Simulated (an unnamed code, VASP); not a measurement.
## SnS2: VASP beside the unnamed code

Aim: how closely do two programs agree when they are given the same cell, functional and k mesh? The cell is taken from a series of runs on this material, whose earlier steps may have relaxed, scaled, displaced or heated it; both programs get it as it stands.

Main program and level: unnamed code; plane waves, with VASP 6.6.1 beside it; PBE.

**1. The structure**

The cell holds 3 atoms: 1 Sn and 2 S. Its edges and angles: a = 3.627 Å, b = 3.627 Å, c = 29.504 Å, α = 90.0°, β = 90.0°, γ = 120.0°. Vacuum lies along c.

**2. VASP: zone-centre phonons, PBE, pair 1**

Second derivatives magnify differences that forces hide, and they need a tight electronic threshold.

Lines of VASP's logs that name or quote its potential files are left out.

Contents of INCAR:

```
SYSTEM = SnS2
PREC = Accurate
ENCUT = 500
EDIFF = 1E-08
NELM = 120
ISMEAR = 0
SIGMA = 0.01
LREAL = .FALSE.
ALGO = Normal
GGA = PE
NBANDS = 19
LORBIT = 11
LWAVE = .FALSE.
LCHARG = .FALSE.
ISIF = 2
LDIPOL = .TRUE.
IDIPOL = 3
DIPOL = 0.5 0.5 0.339
LVHAR = .TRUE.
IBRION = 8
LASPH = .TRUE.
GGA_COMPAT = .FALSE.
EFERMI = MIDGAP
NELMDL = -8
KPAR = 2
```

Contents of POSCAR:

```
SnS2
1.0
    3.6274462135      0.0000000000      0.0000000000
   -1.8137231068      3.1414605718      0.0000000000
    0.0000000000      0.0000000000     29.5040000000
Sn S
1 2
Direct
    0.0000000000      0.0000000000      0.3389370933
    0.3333333333      0.6666666667      0.3899028896
    0.6666666667      0.3333333333      0.2879712970
```

Contents of KPOINTS:

```
Automatic mesh
0
Gamma
9 9 1
0 0 0
```

PAW data sets: Sn_d and S (PBE family, release 64).

Command:

```bash
$ mpirun -np 2 vasp_std
```

Numbers of over 12 decimals in the logs are rounded to 6 here.

The program printed:

```text
[banner, memory and clock lines left out]
running    2 mpi-ranks, on    1 nodes
 distrk:  each k-point on    1 cores,    2 groups
 distr:  one band on    1 cores,    1 groups

 POSCAR found type information on POSCAR SnS
 POSCAR found :  2 types and       3 ions
 LDA part: xc-table for (Slater+PW92), standard interpolation
 POSCAR, INCAR and KPOINTS ok, starting setup
 FFT: planning ... GRIDC
 FFT: planning ... GRID_SOFT
 FFT: planning ... GRID
 WAVECAR not read
 entering main loop
       N       E                     dE             d eps       ncg     rms          rms(c)
DAV:   1     0.182830894900E+03    0.18283E+03   -0.10560E+04   544   0.102E+03
DAV:   2     0.983613415937E+01   -0.17299E+03   -0.16762E+03   610   0.219E+02
DAV:   3    -0.130571652627E+02   -0.22893E+02   -0.22820E+02   588   0.931E+01
DAV:   4    -0.136888038209E+02   -0.63164E+00   -0.63090E+00   685   0.186E+01
DAV:   5    -0.136994369666E+02   -0.10633E-01   -0.10632E-01   681   0.237E+00
DAV:   6    -0.136997003639E+02   -0.26340E-03   -0.26339E-03   684   0.287E-01
DAV:   7    -0.136997119752E+02   -0.11611E-04   -0.11611E-04   700   0.452E-02
DAV:   8    -0.136997120924E+02   -0.11725E-06   -0.11732E-06   695   0.548E-03    0.852E+00
DAV:   9    -0.132146601454E+02    0.48505E+00   -0.10878E+00   696   0.112E+01    0.622E+00
DAV:  10    -0.132033069324E+02    0.11353E-01   -0.50384E-01   582   0.473E+00    0.919E-01
DAV:  11    -0.131865914654E+02    0.16715E-01   -0.88276E-02   645   0.291E+00    0.726E-01
DAV:  12    -0.131870393181E+02   -0.44785E-03   -0.54813E-03   526   0.480E-01    0.174E-01
DAV:  13    -0.131870480074E+02   -0.86893E-05   -0.65606E-04   660   0.255E-01    0.110E-01
DAV:  14    -0.131870996585E+02   -0.51651E-04   -0.12619E-04   569   0.723E-02    0.389E-02
[...]
DAV:  22    -0.131872895084E+02   -0.46231E-05   -0.94232E-08   519   0.110E-03    0.103E-03
DAV:  23    -0.131872913455E+02   -0.18371E-05   -0.32732E-08   502   0.605E-04    0.493E-04
DAV:  24    -0.131872923244E+02   -0.97892E-06   -0.12476E-08   473   0.404E-04    0.188E-04
DAV:  25    -0.131872926809E+02   -0.35647E-06   -0.23677E-09   517   0.195E-04    0.222E-04
DAV:  26    -0.131872931027E+02   -0.42181E-06   -0.54534E-09   499   0.224E-04    0.464E-05
DAV:  27    -0.131872931534E+02   -0.50645E-07   -0.94299E-11   532   0.795E-05    0.538E-05
DAV:  28    -0.131872931744E+02   -0.21023E-07    0.17997E-10   481   0.491E-05    0.126E-05
DAV:  29    -0.131872931768E+02   -0.24334E-08    0.26533E-10   435   0.315E-05
   1 F= -.13187293E+02 E0= -.13187293E+02  d E =0.000000E+00
 Linear response reoptimize wavefunctions to high precision
DAV:   1    -0.131872931795E+02   -0.26866E-08    0.26594E-10   433   0.188E-05
DAV:   2    -0.131872931796E+02   -0.56389E-10    0.27822E-10   388   0.831E-06
 Linear response DOF=           4
 Linear response progress:
  Degree of freedom:   1/  4
       N       E                     dE             d eps       ncg     rms          rms(c)
RMM:   1    -0.206522665360E+00   -0.20652E+00    0.98975E-01  1140   0.143E+01
RMM:   2    -0.211792181930E+00   -0.52695E-02   -0.15660E-02  1709   0.978E-01    0.992E-02
RMM:   3    -0.211656155396E+00    0.13603E-03   -0.13564E-03  1849   0.256E-01    0.563E-02
RMM:   4    -0.211328162588E+00    0.32799E-03   -0.14065E-04  1864   0.887E-02    0.222E-02
RMM:   5    -0.211218501446E+00    0.10966E-03   -0.24222E-05  1880   0.350E-02    0.627E-03
RMM:   6    -0.211222874397E+00   -0.43730E-05   -0.27585E-06  2048   0.132E-02    0.215E-03
RMM:   7    -0.211230853016E+00   -0.79786E-05   -0.39708E-07  2071   0.503E-03    0.463E-04
RMM:   8    -0.211234561289E+00   -0.37083E-05   -0.14693E-07  2102   0.212E-03    0.800E-05
RMM:   9    -0.211234969624E+00   -0.40833E-06    0.35079E-07  2060   0.896E-04    0.654E-05
RMM:  10    -0.211234920115E+00    0.49509E-07   -0.39598E-10  2146   0.404E-04    0.298E-05
RMM:  11    -0.211235019019E+00   -0.98904E-07    0.53559E-08  2057   0.193E-04    0.150E-05
RMM:  12    -0.211234888488E+00    0.13053E-06    0.18189E-08  2073   0.101E-04    0.140E-05
RMM:  13    -0.211234852811E+00    0.35677E-07    0.17317E-08  2027   0.542E-05    0.557E-06
RMM:  14    -0.211234849015E+00    0.37965E-08    0.31451E-09  2141   0.300E-05    0.641E-06
 first order change of Fermi-energy   0.47976E-04
 force on displaced ion       1 direction 1 :  -6.184   0.000   0.000
 Linear response progress:
  Degree of freedom:   2/  4
       N       E                     dE             d eps       ncg     rms          rms(c)
RMM:   1    -0.247436541808E+00   -0.24744E+00    0.15254E+00   602   0.151E+01
RMM:   2    -0.258878904194E+00   -0.11442E-01   -0.39273E-02   916   0.130E+00    0.473E-01
RMM:   3    -0.234150112814E+00    0.24729E-01   -0.23139E-02   930   0.693E-01    0.249E-01
RMM:   4    -0.230978412992E+00    0.31717E-02   -0.69945E-04   928   0.267E-01    0.121E-01
RMM:   5    -0.230003869346E+00    0.97454E-03   -0.12879E-03   945   0.165E-01    0.925E-02
RMM:   6    -0.229811638362E+00    0.19223E-03   -0.94512E-05   952   0.645E-02    0.376E-02
RMM:   7    -0.229605880067E+00    0.20576E-03   -0.23321E-04   916   0.678E-02    0.707E-03
RMM:   8    -0.229671590821E+00   -0.65711E-04   -0.42713E-05   996   0.244E-02    0.112E-02
RMM:   9    -0.229691364465E+00   -0.19774E-04    0.24831E-06   931   0.910E-03    0.276E-03
RMM:  10    -0.229707238265E+00   -0.15874E-04   -0.17550E-06   953   0.588E-03    0.180E-03
RMM:  11    -0.229725419105E+00   -0.18181E-04   -0.72001E-06   921   0.510E-03    0.105E-03
RMM:  12    -0.229729405035E+00   -0.39859E-05   -0.53754E-06   952   0.278E-03    0.563E-04
RMM:  13    -0.229728903661E+00    0.50137E-06    0.21537E-07   974   0.128E-03    0.558E-04
RMM:  14    -0.229726203835E+00    0.26998E-05    0.18044E-06   943   0.103E-03    0.172E-04
RMM:  15    -0.229724179730E+00    0.20241E-05    0.72376E-07   983   0.455E-04    0.105E-04
RMM:  16    -0.229721161584E+00    0.30181E-05    0.53693E-07   928   0.385E-04    0.489E-05
RMM:  17    -0.229720154424E+00    0.10072E-05    0.29556E-07   972   0.149E-04    0.526E-05
RMM:  18    -0.229719396912E+00    0.75751E-06    0.18549E-08   944   0.116E-04    0.246E-05
RMM:  19    -0.229719191190E+00    0.20572E-06    0.15237E-07   953   0.550E-05    0.155E-05
RMM:  20    -0.229719162084E+00    0.29106E-07   -0.29042E-08   982   0.257E-05    0.516E-06
RMM:  21    -0.229719166478E+00   -0.43941E-08   -0.86522E-09   916   0.137E-05    0.245E-06
 first order change of Fermi-energy   0.17542E+00
 force on displaced ion       1 direction 3 :  -0.000   0.000 -12.636
 Linear response progress:
  Degree of freedom:   3/  4
       N       E                     dE             d eps       ncg     rms          rms(c)
RMM:   1    -0.101304436103E+00   -0.10130E+00    0.14892E-02  3596   0.187E+00
RMM:   2    -0.100631418724E+00    0.67302E-03   -0.32658E-03  2793   0.389E-01    0.126E-01
RMM:   3    -0.101034251424E+00   -0.40283E-03   -0.38698E-04  2972   0.124E-01    0.569E-02
RMM:   4    -0.101412051993E+00   -0.37780E-03   -0.89130E-05  3070   0.584E-02    0.154E-02
RMM:   5    -0.101503512130E+00   -0.91460E-04   -0.89686E-06  3198   0.196E-02    0.734E-03
RMM:   6    -0.101483753506E+00    0.19759E-04   -0.11977E-06  3187   0.659E-03    0.321E-03
RMM:   7    -0.101496647679E+00   -0.12894E-04   -0.40431E-07  3186   0.268E-03    0.341E-04
RMM:   8    -0.101494275474E+00    0.23722E-05    0.31013E-07  3428   0.823E-04    0.188E-04
RMM:   9    -0.101493533292E+00    0.74218E-06   -0.17636E-07  3288   0.259E-04    0.338E-05
RMM:  10    -0.101494065813E+00   -0.53252E-06   -0.13711E-07  3413   0.107E-04    0.244E-05
RMM:  11    -0.101494085513E+00   -0.19700E-07    0.32125E-07  3508   0.399E-05    0.107E-05
RMM:  12    -0.101494040656E+00    0.44857E-07    0.78265E-09  3418   0.170E-05    0.287E-06
RMM:  13    -0.101494047247E+00   -0.65909E-08   -0.57093E-08  3230   0.765E-06    0.164E-06
 first order change of Fermi-energy  -0.25259E-04
 force on displaced ion       2 direction 1 :  -3.638   0.000  -0.001
 Linear response progress:
  Degree of freedom:   4/  4
       N       E                     dE             d eps       ncg     rms          rms(c)
RMM:   1    -0.167243019575E+00   -0.16724E+00   -0.12706E-01  1082   0.220E+00
RMM:   2    -0.134806808953E+00    0.32436E-01   -0.12096E-02   932   0.623E-01    0.231E-01
RMM:   3    -0.133261872076E+00    0.15449E-02   -0.26280E-03   869   0.224E-01    0.115E-01
RMM:   4    -0.133154903881E+00    0.10697E-03   -0.32743E-04   880   0.982E-02    0.457E-02
RMM:   5    -0.133291640212E+00   -0.13674E-03   -0.61916E-05   947   0.409E-02    0.234E-02
RMM:   6    -0.133483178036E+00   -0.19154E-03   -0.21723E-05   918   0.233E-02    0.742E-03
RMM:   7    -0.133553650064E+00   -0.70472E-04   -0.27007E-06   933   0.749E-03    0.281E-03
RMM:   8    -0.133593203596E+00   -0.39554E-04   -0.10836E-06   895   0.422E-03    0.132E-03
RMM:   9    -0.133639556328E+00   -0.46353E-04   -0.80607E-07   921   0.336E-03    0.101E-03
RMM:  10    -0.133665121179E+00   -0.25565E-04    0.99023E-07   896   0.260E-03    0.683E-04
RMM:  11    -0.133674259569E+00   -0.91384E-05    0.59877E-06   946   0.117E-03    0.219E-04
RMM:  12    -0.133679052971E+00   -0.47934E-05   -0.72727E-07   938   0.121E-03    0.119E-04
RMM:  13    -0.133677429321E+00    0.16237E-05    0.10180E-06   947   0.533E-04    0.912E-05
RMM:  14    -0.133676676100E+00    0.75322E-06   -0.18935E-07   926   0.391E-04    0.791E-05
[...]
RMM:  18    -0.133673959463E+00    0.14887E-06    0.97669E-08   908   0.411E-05    0.253E-06
RMM:  19    -0.133673990054E+00   -0.30591E-07   -0.33290E-08   958   0.184E-05    0.149E-06
RMM:  20    -0.133674065651E+00   -0.75597E-07   -0.47244E-08   921   0.151E-05    0.105E-06
RMM:  21    -0.133674156050E+00   -0.90399E-07   -0.17725E-08   892   0.108E-05    0.795E-07
RMM:  22    -0.133674233777E+00   -0.77727E-07   -0.21029E-09   883   0.862E-06    0.702E-07
RMM:  23    -0.133674304284E+00   -0.70507E-07   -0.36469E-09   888   0.832E-06    0.299E-07
RMM:  24    -0.133674323283E+00   -0.18999E-07    0.26648E-09   833   0.643E-06    0.318E-07
RMM:  25    -0.133674324636E+00   -0.13523E-08   -0.10184E-08   733   0.607E-06    0.647E-08
 first order change of Fermi-energy   0.19117E+00
 force on displaced ion       2 direction 3 :   0.000  -0.000 -11.984
 Linear response finished
```

Hardware: 2 MPI ranks of Intel Xeon Platinum 8375C at 2.90GHz (Ice Lake), shared host.

OUTCAR, selected parts (step 2):

```text
ion  position               nearest neighbor table
   1  0.000  0.000  0.339-   3 2.58   2 2.58   3 2.58   2 2.58   3 2.58   2 2.58
   2  0.333  0.667  0.390-   1 2.58   1 2.58   1 2.58
   3  0.667  0.333  0.288-   1 2.58   1 2.58   1 2.58

  LATTYP: Found a hexagonal cell.
 ALAT       =     3.6274462135
 C/A-ratio  =     8.1335458236

 Subroutine GETGRP returns: Found 12 space group operations
 (whereof  6 operations were pure point group operations)

The static configuration has the point symmetry C_3v.
 The point group associated with its full space group is D_3d.

 Found     12 irreducible k-points:

   k-points           NKPTS =     12   k-points in BZ     NKDIM =     12   number of bands    NBANDS=     19

   dimension x,y,z NGX =    28 NGY =   28 NGZ =  216
   dimension x,y,z NGXF=    56 NGYF=   56 NGZF=  432

   ENCUT  =  500.0 eV  36.75 Ry    6.06 a.u.   6.61  6.61 53.79*2*pi/ulx,y,z

   NELECT =      26.0000    total number of electrons

 k-points in reciprocal lattice and weights: Automatic mesh
   0.00000000  0.00000000  0.00000000       0.012
   0.11111111  0.00000000  0.00000000       0.074
   0.22222222 -0.00000000  0.00000000       0.074
   0.33333333  0.00000000  0.00000000       0.074
   0.44444444 -0.00000000  0.00000000       0.074
   0.11111111  0.11111111  0.00000000       0.074
   0.22222222  0.11111111  0.00000000       0.148
   0.33333333  0.11111111  0.00000000       0.148
   0.44444444  0.11111111  0.00000000       0.074
   0.22222222  0.22222222  0.00000000       0.074
   0.33333333  0.22222222  0.00000000       0.148
   0.33333333  0.33333333  0.00000000       0.025

 dipolmoment           0.000000      0.000000      0.000000 electrons x Angstroem

 average (electrostatic) potential at core
       1-110.7871       2 -94.7349       3 -94.7349

  Total        1.2929748      1.2929748     -0.0472283     -0.0000000      0.0000000      0.0000000
  in kB        6.1615098      6.1615098     -0.2250604     -0.0000000      0.0000000      0.0000000
  external PRESSURE =       4.0326531 kB  Pullay stress =       0.0000000 kB

  energy-cutoff  :      500.00
  volume of cell :      336.21
      direct lattice vectors                 reciprocal lattice vectors
     3.627446213  0.000000000  0.000000000     0.275676038  0.159161635  0.000000000
    -1.813723107  3.141460572  0.000000000     0.000000000  0.318323269  0.000000000
     0.000000000  0.000000000 29.504000000     0.000000000  0.000000000  0.033893709

 POSITION                                       TOTAL-FORCE (eV/Angst)
 -----------------------------------------------------------------------------------
      0.00000      0.00000     10.00000        -0.000000     -0.000000      0.000000
     -0.00000      2.09431     11.50369         0.000000      0.000000     -0.007828
      1.81372      1.04715      8.49631        -0.000000     -0.000000      0.007828
 -----------------------------------------------------------------------------------
    total drift:                               -0.000000     -0.000000      0.000102

 Eigenvectors and eigenvalues of the dynamical matrix
 ----------------------------------------------------

   1 f  =   11.250478 THz    70.688838 2PiTHz  375.275553 cm-1    46.528218 meV
             X         Y         Z           dx          dy          dz
      0.000000  0.000000 10.000000     0.000000    0.000000   -0.470935
     -0.000000  2.094307 11.503695     0.000000    0.000000    0.623787
      1.813723  1.047154  8.496305    -0.000000   -0.000000    0.623787

   2 f  =    9.206331 THz    57.845083 2PiTHz  307.090142 cm-1    38.074308 meV
             X         Y         Z           dx          dy          dz
      0.000000  0.000000 10.000000     0.000000    0.000000   -0.000000
     -0.000000  2.094307 11.503695     0.000000    0.000000    0.707107
      1.813723  1.047154  8.496305    -0.000000   -0.000000   -0.707107

   3 f  =    6.028217 THz    37.876405 2PiTHz  201.079675 cm-1    24.930691 meV
             X         Y         Z           dx          dy          dz
      0.000000  0.000000 10.000000     0.233989   -0.543686    0.000000
     -0.000000  2.094307 11.503695    -0.225306    0.523512    0.000000
      1.813723  1.047154  8.496305    -0.225306    0.523512    0.000000

   4 f  =    6.028217 THz    37.876405 2PiTHz  201.079675 cm-1    24.930691 meV
             X         Y         Z           dx          dy          dz
      0.000000  0.000000 10.000000     0.543686    0.233989   -0.000000
     -0.000000  2.094307 11.503695    -0.523512   -0.225306   -0.000000
      1.813723  1.047154  8.496305    -0.523512   -0.225306    0.000000

   5 f  =    5.643214 THz    35.457359 2PiTHz  188.237358 cm-1    23.338447 meV
             X         Y         Z           dx          dy          dz
      0.000000  0.000000 10.000000     0.000000    0.000000    0.000000
     -0.000000  2.094307 11.503695     0.279532   -0.649509    0.000000
      1.813723  1.047154  8.496305    -0.279532    0.649509    0.000000

   6 f  =    5.643214 THz    35.457359 2PiTHz  188.237358 cm-1    23.338447 meV
             X         Y         Z           dx          dy          dz
      0.000000  0.000000 10.000000     0.000000   -0.000000    0.000000
     -0.000000  2.094307 11.503695     0.649509    0.279532    0.000000
      1.813723  1.047154  8.496305    -0.649509   -0.279532    0.000000

   7 f/i=    0.002565 THz     0.016114 2PiTHz    0.085548 cm-1     0.010607 meV
             X         Y         Z           dx          dy          dz
      0.000000  0.000000 10.000000    -0.458519   -0.662884   -0.000000
     -0.000000  2.094307 11.503695    -0.238094   -0.344214   -0.000000
      1.813723  1.047154  8.496305    -0.238094   -0.344214   -0.000000

   8 f/i=    0.002565 THz     0.016114 2PiTHz    0.085548 cm-1     0.010607 meV
             X         Y         Z           dx          dy          dz
      0.000000  0.000000 10.000000     0.662884   -0.458519   -0.000000
     -0.000000  2.094307 11.503695     0.344214   -0.238094   -0.000000
      1.813723  1.047154  8.496305     0.344214   -0.238094   -0.000000

   9 f/i=    1.625489 THz    10.213248 2PiTHz   54.220473 cm-1     6.722479 meV
             X         Y         Z           dx          dy          dz
      0.000000  0.000000 10.000000    -0.000000    0.000000   -0.882168
     -0.000000  2.094307 11.503695    -0.000000    0.000000   -0.333001
      1.813723  1.047154  8.496305    -0.000000    0.000000   -0.333001

 ELASTIC MODULI CONTR FROM IONIC RELAXATION (kBar)
 Direction    XX          YY          ZZ          XY          YZ          ZX
 --------------------------------------------------------------------------------
 XX         -63.7758    -61.8788   -134.8694      0.0000      7.9361     -0.0000
 YY         -61.8788    -63.7758   -134.8694      0.0000     -7.9361      0.0000
 ZZ        -134.8694   -134.8694   -289.5200      0.0000      0.0000      0.0000
 XY           0.0000      0.0000      0.0000     -0.9485      0.0000      9.9015
 YZ           7.9361     -7.9361      0.0000      0.0000    -66.4002      0.0000
 ZX          -0.0000      0.0000      0.0000      9.9015      0.0000   -103.3616
 --------------------------------------------------------------------------------

 vacuum level on the upper side and lower side of the slab         2.269         2.269
```

The gap is read on the k-mesh alone, so it is an upper bound where the band edges lie off the mesh. Energies printed during the response cycles are not total energies of the cell.

**Correction: the dipole correction in a response run**

The input of VASP's phonon run in step 2 combines linear response (IBRION = 8) with the dipole correction (LDIPOL). VASP doesn't warn of that, but in this version the combination can spoil the modes that move atoms along the normal. The modes show it: a free slab can be moved in any direction at no cost, so three of them must be zero, yet only two lie within 10 cm⁻¹ of zero.

The rerun leaves the dipole correction out. Changes to INCAR:

```diff
-LDIPOL = .TRUE.
-IDIPOL = 3
-DIPOL = 0.5 0.5 0.339
-LVHAR = .TRUE.
-KPAR = 2
+KPAR = 4
```

KPAR shares the k points among the ranks. The runs side by side:

| run | LDIPOL |
| --- | --- |
| first run | on |
| rerun | off |
| finite displacements | on |

The modes in cm⁻¹, with imaginary ones negative and each column sorted, so that a row need not be the same vibration throughout:

| no. | first run | rerun | finite displacements |
| --- | --- | --- | --- |
| 1 | -54.2 | -0.1 | -0.1 |
| 2 | -0.1 | -0.1 | -0.1 |
| 3 | -0.1 | -0.1 | 0.0 |
| 4 | 188.2 | 188.2 | 188.2 |
| 5 | 188.2 | 188.2 | 188.2 |
| 6 | 201.1 | 201.1 | 201.0 |
| 7 | 201.1 | 201.1 | 201.0 |
| 8 | 307.1 | 306.8 | 306.8 |
| 9 | 375.3 | 357.6 | 358.1 |

Finite displacements (IBRION = 6) are an independent check, and do work with the dipole correction. Row by row, the rerun and that check differ by at most 0.6 cm⁻¹. Differences are taken before rounding. The first run was on 2 MPI ranks of Intel Xeon Platinum 8375C at 2.90GHz (Ice Lake), shared host. The new runs used another build of VASP 6.6.1, on 4 MPI ranks of AMD EPYC (Zen 3) in a virtual machine, shared host.

Row by row, the first run and the rerun differ most at no. 1 (-54.2 against -0.1 cm⁻¹) and no. 9 (375.3 against 357.6 cm⁻¹). These values supersede the first ones. Other numbers and conclusions above still rest on the first settings, and may be off too.

(Continued in part 2 of 2.)

[Lines on the potential files, build, host, timing and source positions are cut from VASP's logs without a mark.]

[Logs are printed without paths, hosts, clocks, repeated set-up lines and the standing remarks that a program may print on its own settings, such as how far it seeks lower states.]

[Hosts, paths, dates, database ids (printed as entryN), source tags and the programs' standing remarks are cut or masked in the printed files.]

[VASP runs that did not converge can be left out without a line of their own.]
